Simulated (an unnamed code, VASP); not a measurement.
## Two plane-wave programs on MgZn3O4

```xyz
16
Lattice="0.0000 0.0000 -5.2022 3.2471 5.6242 0.0000 3.2471 -5.6242 0.0000" Properties=species:S:1:pos:R:3 pbc="T T T"
Mg    1.6236   -0.9374   -2.6011
Mg    3.2471   -1.8747    0.0000
Zn    3.2471   -3.7495   -2.6011
Zn    3.2471    1.8747   -2.6011
Zn    4.8707   -0.9374   -2.6011
Zn    1.6236    0.9374    0.0000
Zn    4.8707    0.9374    0.0000
Zn    3.2471    3.7495    0.0000
O     3.2471   -1.8747   -3.2305
O     1.6236    0.9374   -3.2305
O     4.8707    0.9374   -3.2305
O     3.2471    3.7495   -3.2305
O     1.6236   -0.9374   -0.6294
O     3.2471   -3.7495   -0.6294
O     3.2471    1.8747   -0.6294
O     4.8707   -0.9374   -0.6294
```

Alike in both runs: task single point; functional PBEsol; k mesh 4 × 3 × 3; occupations gaussian, width 0.1 eV; no spin polarisation.

|  | VASP | unnamed code |
| --- | --- | --- |
| version | VASP 6.6.1 | unnamed code |
| potentials or method | VASP PAW PBE potentials, release 64 (Mg_sv, Zn, O), cutoff 600 eV | scalar-relativistic, plane waves, PAW |
| valence electrons in the cell | 140 | 140 |

|  | VASP | unnamed code | unnamed code less VASP |
| --- | --- | --- | --- |
| gap on the k mesh at the Fermi level (eV) | 1.25 | 1.26 | +0.008 |
| least direct gap on the mesh (eV) | 1.25 | 1.26 | +0.008 |
| rms of the force components (eV/Å) | 0.072 | 0.067 | -0.0049 |

VASP's potentials were made for PBE, not for PBEsol.

Noted on VASP's run: the cutoff is short for stress, so the pressure is rough.

A second look at the settings:

A setting needs another look in the VASP run above. ENCUT = 600 eV leaves little margin over the default cutoff (ENMAX) of the Mg_sv potential. An incomplete basis shows most in the stress, where it acts as a false pressure (Pulay stress), and so also in a relaxed cell. The usual choice for stresses is about 1.3 times the largest ENMAX.

The run was repeated with this line in the INCAR, and nothing else changed:

```
ENCUT = 650
```

|  | first run | second run |
| --- | --- | --- |
| pressure (GPa) | -0.28 | -0.41 |
| gap on the k mesh (eV) | 1.25 | 1.25 |
| largest force on an atom (eV/Å) | 0.185 | 0.183 |

Here the changes are small in absolute terms, which could only be known by checking.

Both runs used VASP 6.6.1, the later one in a build with local bug fixes that don't change this comparison.

Command lines:

- VASP: `mpirun -np 1 vasp_std > vasp.out`
- unnamed code: `dft run input.yaml --threads 4 --pin off --max-ram 10240MiB --backend cpu --events-out ev --progress --plain --runs-dir out`
